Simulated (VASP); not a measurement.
# PtSe2 with RPBE: from relaxation to properties

Aim: relax PtSe2, then compute properties on the relaxed cell. The steps: rough relaxation of the start cell, full relaxation (RPBE), second relaxation, single point with fields (RPBE), bands along the symmetry lines (RPBE), total and projected DOS (RPBE), dielectric tensor and Born charges (RPBE), field gradients at the nuclei (RPBE) and bands along the symmetry lines (RPBE + SOC). The start cell is built, not measured: it takes the structure of COD entry 1537200, PtS2 (space group 164 there), with some of its atoms replaced by other elements, volume scaled by an estimate.

Main program and level: VASP 6.6.1; RPBE; plane waves and PAW (Pt, Se), in the first sound run; inputs show where later runs differ.

**What experiment says.**

For PtSe2, 1T (literature value), “Metal-to-insulator transition in Pt-doped TiSe2 driven by emergent network of narrow transport channels” (2019, arxiv:1912.08246) quotes earlier work: lattice constant a (a of the 1T cell) 3.7278 Å [literature experimental value used as calculation input; measurement temperature not …].

Report form: the programs' logs are mostly left out.

### Step 1. The structure

Before any relaxation, the start is as follows. It takes space group P-3m1 (No. 164, trigonal). Conventional cell: a = 3.625 Å, b = 3.625 Å, c = 5.155 Å, α = 90.00°, β = 90.00°, γ = 120.00°. Nearest to Pt lie 6 Se at 2.40 Å. Nearest to Se lie 3 Pt at 2.40 Å. It derives from PtS2. it takes the structure of COD entry 1537200, PtS2 (space group 164 there), with some of its atoms replaced by other elements, volume scaled by an estimate. Farther neighbours and most contacts between anions are not listed.

Structure file:

```xyz
3
Lattice="3.6251 0.0000 0.0000 -1.8126 3.1395 0.0000 0.0000 0.0000 5.1553" Properties=species:S:1:pos:R:3 pbc="T T T"
Pt    0.0000    0.0000    0.0000
Se    0.0000    2.0930    1.1703
Se    1.8126    1.0465    3.9851
```

### Step 2. Rough relaxation of the start cell

The start is only an estimate, so a cheap relaxation brings it near a minimum before any careful run. RPBE by itself binds more weakly than PBE and expands cells.

INCAR reads:

```
SYSTEM = PtSe2
PREC = Normal
ENCUT = 400
EDIFF = 1E-05
NELM = 60
ISMEAR = 0
SIGMA = 0.05
LREAL = .FALSE.
ALGO = Fast
GGA = RP
NBANDS = 17
LORBIT = 11
LWAVE = .FALSE.
LCHARG = .FALSE.
IBRION = 2
NSW = 40
ISIF = 3
EDIFFG = -0.04
```

POSCAR reads:

```
PtSe2
1.0
    3.6251340000      0.0000000000      0.0000000000
   -1.8125670000      3.1394580000      0.0000000000
    0.0000000000      0.0000000000      5.1553190000
Pt Se
1 2
Direct
    0.0000000000      0.0000000000      0.0000000000
    0.3333333300      0.6666666700      0.2270000000
    0.6666666700      0.3333333300      0.7730000000
```

KPOINTS reads:

```
Automatic mesh
0
Gamma
5 5 3
0 0 0
```

The projector-augmented-wave data sets are Pt and Se (PBE family, release 64).

The run is started by

```sh
mpirun -np 1 vasp_std
```

Run time: 66 s. Hardware: 1 MPI rank of Intel Xeon 6975P-C (Granite Rapids), shared host; peak memory 0.13 GiB.

The gap is read at the computed k points alone, so it is an upper bound if they miss the band edges. The bonds form layers, held to each other by dispersion, which RPBE lacks, so the spacing between them is unreliable. This relaxation is a rough one on cheap settings, only to bring the start near its minimum. The PAW data sets were made with PBE, which is usual practice but a small mismatch for other functionals. After so large a change of volume the plane waves of the start cell no longer fit, so the final stress carries a basis-set error. The run keeps the 12 symmetry operations of its start, so it cannot find a distortion of lower symmetry.

The steps of the relaxation (22 of 28):

```csv
step,energy less that of the first step (eV),largest force (eV/Å),pressure (GPa),volume (Å³)
1,0.0000,2.9342,27.86,58.67
2,1.0433,2.1208,-14.73,92.49
4,-0.8548,0.1335,-0.46,68.47
5,-0.8556,0.0546,0.24,68.07
6,-0.8608,0.0914,0.24,68.34
7,-0.8707,0.2007,0.20,69.12
9,-0.8730,0.2691,0.20,69.64
10,-0.8781,0.2414,0.29,70.08
11,-0.8915,0.1490,0.57,71.40
13,-0.9012,0.5991,3.56,79.20
14,-0.9114,0.3749,2.62,76.83
15,-0.9130,0.3625,2.58,77.08
16,-0.9175,0.3417,2.32,77.81
18,-0.9353,0.2389,1.04,82.28
19,-0.9334,0.1641,-0.26,88.36
20,-0.9376,0.2189,0.44,85.29
22,-0.9362,0.1858,0.08,87.00
23,-0.9372,0.2036,0.23,86.16
24,-0.9374,0.2081,0.28,85.91
25,-0.9385,0.1820,0.22,85.78
27,-0.9428,0.0365,-0.42,84.65
28,-0.9434,0.0194,-0.11,84.09
```

```csv
cell as run,before,after,change
a (Å),3.625,3.789,+4.5 %
b (Å),3.625,3.789,+4.5 %
c (Å),5.155,6.762,+31.2 %
volume (Å³/atom),19.56,28.03,+43.3 %
```

The atoms that moved most (Å, as changes of fractional coordinates times the final cell):

```csv
atom,dx,dy,dz,length
Se2,0.000,0.000,-0.234,0.234
Se3,0.000,0.000,0.234,0.234
```

The relaxed structure:

```xyz
3
Lattice="3.7893 0.0000 0.0000 -1.8947 3.2816 0.0000 0.0000 0.0000 6.7623" Properties=species:S:1:pos:R:3 pbc="T T T"
Pt    0.0000    0.0000    0.0000
Se    0.0000    2.1878    1.3015
Se    1.8947    1.0939    5.4607
```

A gap read on the k-mesh alone can miss the band edges.

Numbers from this step:

| Quantity | Value |
| --- | --- |
| electrons | 22 |
| bands | 17 |
| irreducible k-points | 12 |
| symmetry operations | 12 |
| free energy (TOTEN) | -13.03 eV |
| Fermi energy | 2.823 eV |
| pressure | -0.1130 GPa |
| metallic | no |
| valence top at k | 0.2, 0, 0 |
| conduction bottom at k | 0, 0.2, 0.3333 |
| least direct gap at k | 0, 0.2, 0.3333 |
| SCF cycles over all ionic steps | 220 |
| gap on the k-mesh | 1.175 eV |
| least direct gap on the k-mesh | 1.320 eV |

It ends with a largest force of 0.019 eV/Å and a pressure of -0.11 GPa.

### Step 3. Full relaxation (RPBE)

Properties are meant for the cell that this level of theory prefers, so cell and atoms are relaxed first (ISIF = 3) until forces and stress are small; EDIFFG sets the threshold.

INCAR reads:

```
SYSTEM = PtSe2
PREC = Accurate
ENCUT = 400
EDIFF = 1E-06
NELM = 100
ISMEAR = 0
SIGMA = 0.05
LREAL = .FALSE.
ALGO = Normal
GGA = RP
NBANDS = 17
LORBIT = 11
LWAVE = .FALSE.
LCHARG = .FALSE.
IBRION = 2
NSW = 60
ISIF = 3
EDIFFG = -0.01
```

POSCAR reads:

```
PtSe2
1.0
    3.7893089286      0.0000000000      0.0000000000
   -1.8946544643      3.2816376412      0.0000000000
    0.0000000000      0.0000000000      6.7622561419
Pt Se
1 2
Direct
    0.0000000000      0.0000000000      0.0000000000
    0.3333333300      0.6666666700      0.1924690633
    0.6666666700      0.3333333300      0.8075309367
```

KPOINTS reads:

```
Automatic mesh
0
Gamma
6 6 3
0 0 0
```

The run is started by

```sh
mpirun -np 1 vasp_std
```

It took 3 min on 1 MPI rank; peak memory 0.2 GiB.

Step by step:

```csv
step,energy less that of the first step (eV),largest force (eV/Å),pressure (GPa),volume (Å³)
1,0.0000,0.0253,-0.03,84.09
2,-0.0007,0.0124,0.17,84.02
3,-0.0010,0.0023,0.36,83.97
4,-0.0013,0.0199,0.27,84.11
5,-0.0019,0.0757,0.05,84.53
6,-0.0020,0.0976,-0.04,84.70
7,-0.0024,0.0946,-0.01,84.84
8,-0.0034,0.0845,0.06,85.23
9,-0.0050,0.0628,0.21,86.03
10,-0.0062,0.0122,0.56,87.60
11,-0.0064,0.0173,0.51,87.77
12,-0.0072,0.0340,0.38,88.29
13,-0.0082,0.0646,0.14,89.33
14,-0.0085,0.1212,-0.31,91.43
15,-0.0087,0.0980,-0.14,90.62
16,-0.0090,0.0839,-0.10,90.80
17,-0.0098,0.0401,-0.01,91.36
18,-0.0099,0.0514,0.19,92.47
19,-0.0101,0.0087,0.10,91.94
20,-0.0101,0.0063,0.09,91.91
21,-0.0101,0.0035,0.00,92.08
```

```csv
"conventional cell, symmetrised",before,after,change
a (Å),3.789,3.779,-0.3 %
b (Å),3.789,3.779,-0.3 %
c (Å),6.762,7.445,+10.1 %
volume (Å³/atom),28.03,30.69,+9.5 %
```

The atoms that moved most (Å, as changes of fractional coordinates times the final cell):

```csv
atom,dx,dy,dz,length
Se3,0.000,0.000,0.126,0.126
Se2,0.000,0.000,-0.126,0.126
```

Final coordinates:

```xyz
3
Lattice="3.7791 0.0000 0.0000 -1.8895 3.2728 0.0000 0.0000 0.0000 7.4447" Properties=species:S:1:pos:R:3 pbc="T T T"
Pt    0.0000    0.0000    0.0000
Se    0.0000    2.1819    1.3071
Se    1.8895    1.0909    6.1376
```

Numbers from this step:

```yaml
irreducible_k_points: 17
free_energy_toten: -13.09 eV
fermi_energy: 2.029 eV
pressure: -4.26e-4 GPa
valence_top_at_k: 0.1667, 0.1667, 0
conduction_bottom_at_k: 0, 0.1667, 0.3333
least_direct_gap_at_k: 0.1667, 0, 0
scf_cycles_over_all_ionic_steps: 151
gap_on_the_k_mesh: 1.552 eV
least_direct_gap_on_the_k_mesh: 1.624 eV
```

It ends with a largest force of 0.003 eV/Å and a pressure of 0.00 GPa.

### Step 4. Second relaxation

The basis stayed that of the start cell while the cell moved. A rerun from the cell reached resets it; the error of the finite cutoff stays.

INCAR is that of step 3.

POSCAR reads:

```
PtSe2
1.0
    3.7790759213      0.0000000000      0.0000000000
   -1.8895379607      3.2727755983      0.0000000000
    0.0000000000      0.0000000000      7.4447381518
Pt Se
1 2
Direct
    0.0000000000      0.0000000000      0.0000000000
    0.3333333300      0.6666666700      0.1755799953
    0.6666666700      0.3333333300      0.8244200047
```

KPOINTS is that of step 3.

The run is started by

```sh
mpirun -np 1 vasp_std
```

It took 80 s on 1 MPI rank; peak memory 0.2 GiB.

Step by step:

```csv
step,energy less that of the first step (eV),largest force (eV/Å),pressure (GPa),volume (Å³)
1,0.0000,0.0037,0.05,92.08
2,0.0000,0.0191,-0.05,92.21
3,0.0000,0.0114,0.00,92.14
4,0.0000,0.0124,0.00,92.15
5,0.0000,0.0159,-0.03,92.18
6,0.0000,0.0136,-0.02,92.16
7,0.0000,0.0130,-0.01,92.16
8,0.0000,0.0127,-0.01,92.21
9,-0.0001,0.0117,-0.01,92.35
10,-0.0002,0.0093,-0.02,92.62
```

```csv
"conventional cell, symmetrised",before,after,change
a (Å),3.779,3.781,+0.0 %
b (Å),3.779,3.781,+0.0 %
c (Å),7.445,7.483,+0.5 %
volume (Å³/atom),30.69,30.87,+0.6 %
```

Final coordinates:

```
Pt Se
1.0
     3.78054    0.00000    0.00000
    -1.89027    3.27404    0.00000
     0.00000    0.00000    7.48320
Pt Se
1 2
Direct
  0.00000 0.00000 0.00000
  0.33333 0.66667 0.17465
  0.66667 0.33333 0.82535
```

This step gave:

| Quantity | Value |
| --- | --- |
| Fermi energy | 1.981 eV |
| pressure | -0.01538 GPa |
| SCF cycles over all ionic steps | 57 |
| gap on the k-mesh | 1.553 eV |
| least direct gap on the k-mesh | 1.626 eV |

It ends with a largest force of 0.009 eV/Å and a pressure of -0.02 GPa.

### Step 5. Single point with fields (RPBE)

A single point on the relaxed cell gives a clean self-consistent state, with density, ELF and potential written out.

Changes to INCAR since step 4:

```diff
@@ -13,6 +13,5 @@
 LWAVE = .FALSE.
-LCHARG = .FALSE.
-IBRION = 2
-NSW = 60
-ISIF = 3
-EDIFFG = -0.01
+LCHARG = .TRUE.
+ISIF = 2
+LELF = .TRUE.
+LVHAR = .TRUE.
```

POSCAR reads:

```
PtSe2
1.0
    3.7805399774      0.0000000000      0.0000000000
   -1.8902699887      3.2740435079      0.0000000000
    0.0000000000      0.0000000000      7.4831986640
Pt Se
1 2
Direct
    0.0000000000      0.0000000000      0.0000000000
    0.3333333300      0.6666666700      0.1746544517
    0.6666666700      0.3333333300      0.8253455483
```

KPOINTS is that of step 4.

The run is started by

```sh
mpirun -np 1 vasp_std
```

It took 19 s on 1 MPI rank; peak memory 0.19 GiB.

This step gave:

```yaml
scf_cycles: 13
pressure: -0.008435 GPa
```

Valence electrons inside each PAW sphere by angular momentum. Sphere charges, by row:

```csv
atom,s (e),p (e),d (e),tot (e)
Pt1,0.661,0.661,7.972,9.294
Se2,1.476,2.238,0.052,3.766
Se3,1.476,2.238,0.052,3.766
```

Valence density in the ac plane at fractional y = 0.000, with atoms of Pt within 0.2 Å of it. It is the smooth field of the valence electrons, not physical close to the nuclei.

Ten steps, logarithmic in the rise over the least value, from '0' (0.0 e/Å³) to '9' (3.5 e/Å³), each cell a mean:
```
99875443446789
98765444445678
77654444445567
55444455444445
33334444443333
22223344433222
11112333322111
00011122211100
00000111110000
00000000000000
00000000000000
00000000000000
00000000000000
00000000000000
00000011000000
00001111111000
00112223221110
11123344332211
22233444443322
44444455444444
66554444444556
88765444445678
99875444445789
99875433446899
```
Columns run along a (3.8 Å), rows up along c (7.5 Å). Atoms in or near the plane, at fractional coordinates: Pt at (0.00, 0.00).

ELF in the ac plane at fractional y = 0.000, with atoms of Pt within 0.2 Å of it. It is the smooth field of the valence electrons, not physical close to the nuclei.

Ten even steps from '_' (0.00) to '@' (0.72), each cell a mean:
```
____..====--::::----==--..__
..::--====++++++++======::::
++++====++########**++====++
====--==**%%@@@@%%##**==--==
--::::==**%%@@@@@@%%**--::::
......--++%%@@@@@@##++::....
____..::==##@@@@%%##==..____
______..--**##%%##++::..____
________::--++++++--..______
__________..::::::..________
____________________________
____________________________
____________________________
____________......__________
________..--======::..______
______..::++####**==::______
______::==##%%@@%%**--..____
......--++%%@@@@@@##++::....
::::::--**%%@@@@@@%%++--::::
==----==**%%@@@@@@%%**==--==
++++====**##%%%%%%##++====++
----======++******++====----
____::====--------====--..__
..__..====--::::::--==--____
```
Columns run along a (3.8 Å), rows up along c (7.5 Å). Atoms in or near the plane, at fractional coordinates: Pt at (0.00, 0.00).

Electrostatic potential energy in the ac plane at fractional y = 0.000, with atoms of Pt within 0.2 Å of it. With pseudopotentials it is smooth inside the atoms' cores, unlike the true potential.

Ten even steps from '_' (-56 eV) to '@' (5 eV), each cell a mean:
```
____..++%%@@@@@@@@@@##--____
__..--##%%@@@@@@@@@@%%**--..
++++##%%@@@@%%%%%%@@@@%%##++
%%%%@@@@@@%%%%%%%%@@@@@@@@%%
@@@@@@@@@@@@%%%%%%@@@@@@@@@@
@@@@@@@@@@@@@@@@@@@@@@@@@@@@
@@@@@@@@@@@@@@@@@@@@@@@@@@@@
@@@@@@@@@@@@@@@@@@@@@@@@@@@@
@@@@@@@@@@@@@@@@@@@@@@@@@@@@
@@@@@@@@@@@@@@@@@@@@@@@@@@@@
@@@@@@@@@@@@@@@@@@@@@@@@@@@@
@@@@@@@@@@@@@@@@@@@@@@@@@@@@
@@@@@@@@@@@@@@@@@@@@@@@@@@@@
@@@@@@@@@@@@@@@@@@@@@@@@@@@@
@@@@@@@@@@@@@@@@@@@@@@@@@@@@
@@@@@@@@@@@@@@@@@@@@@@@@@@@@
@@@@@@@@@@@@@@@@@@@@@@@@@@@@
@@@@@@@@@@@@@@@@@@@@@@@@@@@@
@@@@@@@@@@@@%%%%%%@@@@@@@@@@
@@@@@@@@@@%%%%%%%%@@@@@@@@@@
**##%%@@@@@@%%%%%%@@@@%%%%##
::::++##@@@@@@@@@@@@%%##==::
____..++%%@@@@@@@@@@%%==..__
______==%%@@@@@@@@@@##--____
```
Columns run along a (3.8 Å; values clipped at the 3rd and 97th percentile), rows up along c (7.5 Å). Atoms in or near the plane, at fractional coordinates: Pt at (0.00, 0.00).

In this run the pressure is -0.01 GPa, small enough to go on.

### Step 6. Bands along the symmetry lines (RPBE)

The mesh alone shows little of the dispersion and can miss band extrema, so KPOINTS_OPT adds a path through the symmetry points after the self-consistent cycle.

INCAR reads:

```
SYSTEM = PtSe2
PREC = Accurate
ENCUT = 400
EDIFF = 1E-06
NELM = 100
ISMEAR = 0
SIGMA = 0.05
LREAL = .FALSE.
ALGO = Normal
GGA = RP
NBANDS = 24
LORBIT = 11
LWAVE = .FALSE.
LCHARG = .FALSE.
```

POSCAR is that of step 5.

KPOINTS is that of step 5.

KPOINTS_OPT reads:

```
Line mode
16
Line-mode
Reciprocal
  0.00000000   0.00000000   0.00000000 GAMMA
  0.50000000   0.00000000   0.00000000 M

  0.50000000   0.00000000   0.00000000 M
  0.33333333   0.33333333   0.00000000 K

  0.33333333   0.33333333   0.00000000 K
  0.00000000   0.00000000   0.00000000 GAMMA

  0.00000000   0.00000000   0.00000000 GAMMA
  0.00000000   0.00000000   0.50000000 A

  0.00000000   0.00000000   0.50000000 A
  0.50000000   0.00000000   0.50000000 L

  0.50000000   0.00000000   0.50000000 L
  0.33333333   0.33333333   0.50000000 H

  0.33333333   0.33333333   0.50000000 H
  0.00000000   0.00000000   0.50000000 A

  0.50000000   0.00000000   0.50000000 L
  0.50000000   0.00000000   0.00000000 M

  0.33333333   0.33333333   0.00000000 K
  0.33333333   0.33333333   0.50000000 H
```

The run is started by

```sh
mpirun -np 1 vasp_std
```

Elapsed: 2.2 min, on 1 MPI rank; peak memory 0.2 GiB.

Spin-orbit coupling is off here; with elements this heavy it splits and shifts levels by tenths of an eV or more.

Numbers from this step:

* bands: 24
* Fermi energy: 1.967 eV
* pressure: -0.006082 GPa
* least gap on mesh and path: 1.220 eV
* least direct gap on mesh and path: 1.442 eV
* valence top at k: 0.1333, 0.1333, 0
* conduction bottom at k: 0.2333, 0, 0.5
* least direct gap at k: 0.2, 0, 0

Electronic bands along the path, in eV, zero at the valence-band top; v1 is the highest filled band, c1 the lowest empty one:

```csv
point,v4,v3,v2,v1,c1,c2,c3,c4
Γ,-1.31,-0.39,-0.14,-0.14,2.74,2.74,4.23,5.48
0.47 of the way,-2.18,-0.60,-0.42,-0.16,1.33,2.39,5.65,5.91
M,-2.29,-1.97,-1.90,-1.45,2.16,2.54,4.72,6.25
0.47 of the way,-2.35,-2.27,-1.28,-1.05,1.87,2.03,5.30,7.47
K,-2.50,-2.16,-1.02,-1.02,1.62,1.62,5.78,8.52
0.47 of the way,-2.26,-1.07,-0.93,-0.09,1.57,1.83,6.00,6.69
Γ,-1.31,-0.39,-0.14,-0.14,2.74,2.74,4.23,5.48
0.53 of the way,-1.27,-0.60,-0.15,-0.15,2.75,2.75,4.74,5.49
A,-1.21,-0.79,-0.15,-0.15,2.75,2.75,5.41,5.52
0.53 of the way,-2.23,-0.78,-0.57,-0.34,1.27,2.37,5.31,6.61
L,-2.30,-1.99,-1.89,-1.33,2.21,2.52,4.60,6.10
0.47 of the way,-2.35,-2.27,-1.22,-1.09,1.92,2.12,5.27,6.83
H,-2.50,-2.19,-1.05,-1.05,1.75,1.75,6.15,7.65
0.47 of the way,-2.25,-1.06,-0.86,-0.21,1.67,1.67,6.04,6.38
A,-1.21,-0.79,-0.15,-0.15,2.75,2.75,5.41,5.52
jump to L,-2.30,-1.99,-1.89,-1.33,2.21,2.52,4.60,6.10
0.47 of the way,-2.29,-1.98,-1.89,-1.38,2.19,2.53,4.63,6.23
M,-2.29,-1.97,-1.90,-1.45,2.16,2.54,4.72,6.25
jump to K,-2.50,-2.16,-1.02,-1.02,1.62,1.62,5.78,8.52
0.53 of the way,-2.50,-2.18,-1.04,-1.04,1.69,1.69,5.97,8.03
H,-2.50,-2.19,-1.05,-1.05,1.75,1.75,6.15,7.65
```

Of the projections kept (Pt, Se), the largest for each band there; the rest of the weight can lie on other orbitals:

```csv
point,v4,v3,v2,v1,c1,c2,c3,c4
Γ,Pt 0.81,Se 0.99,Se 0.90,Se 0.90,Se 0.59,Se 0.59,Se 0.55,Pt 0.51
M,Pt 0.94,Pt 0.88,Se 0.80,Se 0.88,Pt 0.50,Se 0.58,Pt 0.62,Se 0.55
K,Pt 0.99,Se 0.78,Pt 0.71,Pt 0.71,Se 0.51,Se 0.51,Pt 0.55,Se 0.69
Γ,Pt 0.81,Se 0.99,Se 0.90,Se 0.90,Se 0.59,Se 0.59,Se 0.55,Pt 0.51
A,Pt 0.78,Se 0.99,Se 0.90,Se 0.90,Se 0.59,Se 0.59,Pt 0.53,Se 0.52
L,Pt 0.94,Pt 0.88,Se 0.80,Se 0.88,Se 0.51,Se 0.58,Pt 0.61,Se 0.67
```

The path lowers the gap by 0.33 eV against the mesh alone, so a band edge lies off the mesh.

### Going back: LASPH was left off

The input of the cell relaxation in step 4 doesn't set LASPH, which is off by default. Inside the PAW spheres, exchange and correlation then miss part of what the density's non-spherical shape contributes. That usually matters most for d and f shells, such as those of Pt, and VASP doesn't warn of it.

The rerun turns LASPH on. Its thresholds are tighter too, and the first input is also run with tightened thresholds, to tell their effect from the setting's. Changes to INCAR:

```diff
-EDIFF = 1E-06
+EDIFF = 1E-08
-NELM = 100
+NELM = 300
-NSW = 60
+NSW = 200
-EDIFFG = -0.01
+EDIFFG = -0.0035
+KPAR = 2
+LASPH = .TRUE.
```

KPAR shares the k points among the ranks. The runs of the test:

| run | LASPH | gap (eV) | direct gap (eV) | volume (Å³/atom) | lattice constant c (Å) | wall time |
| --- | --- | --- | --- | --- | --- | --- |
| first run | off | 1.553 | 1.626 | 30.875 | 7.483 | 80 s |
| tighter thresholds | off | 1.567 | 1.647 | 31.511 | 7.641 | 1.8 min |
| rerun | on | 1.575 | 1.651 | 31.392 | 7.613 | 2.6 min |

The first run was on 1 MPI rank of Intel Xeon 6975P-C (Granite Rapids), shared host. The new runs used another build of VASP 6.6.1, on 2 MPI ranks of AMD EPYC (Zen 3) in a virtual machine, shared host.

Other runs of this study shared this setting, and were rerun too:

| run | quantity | first | rerun | wall time, on various hosts |
| --- | --- | --- | --- | --- |
| RPBE cell relaxation, 5×5×3 mesh, first cell vector 3.625 Å (step 2) | volume (Å³/atom) | 28.030 | 27.908 | 66 s (1 rank) → 73 s (2 ranks) |
|  | lattice constant c (Å) | 6.762 | 6.750 |  |
| RPBE cell relaxation, 6×6×3 mesh, first cell vector 3.789 Å (step 3), with tighter thresholds too in the rerun | volume (Å³/atom) | 30.692 | 30.460 | 3 min (1 rank) → 2.9 min (2 ranks) |
|  | lattice constant c (Å) | 7.445 | 7.385 |  |
| RPBE run, 6×6×3 mesh, first cell vector 3.781 Å (step 5) | pressure (GPa) | -0.01 | -0.02 | 19 s (1 rank) → 12 s (2 ranks) |
| RPBE band run, 6×6×3 mesh, first cell vector 3.781 Å (step 6) | gap (eV) | 1.220 | 1.230 | 2.2 min (1 rank) → 60 s (2 ranks) |
|  | direct gap (eV) | 1.442 | 1.451 |  |

The volume goes from 30.875 to 31.392 Å³/atom (+1.7 %) and the lattice constant c goes from 7.483 to 7.613 Å (+1.7 %). The second row already has most of that change, so it comes mainly from how the first run was converged. The new values replace the first ones. The other numbers above are still those of the first settings.

[end of part 1 of 2]

[Lines on the potential files, build, host, timing and source positions are cut from VASP's logs without a mark.]

[Logs are printed without paths, hosts, clocks, repeated set-up lines and the standing remarks that a program may print on its own settings, such as how far it seeks lower states.]

[Hosts, paths, dates, database ids (printed as entryN), source tags and the programs' standing remarks are cut or masked in the printed files.]

[In band tables of VASP the shares of atoms and orbitals are scaled to a sum of 1 inside the atoms' spheres.]
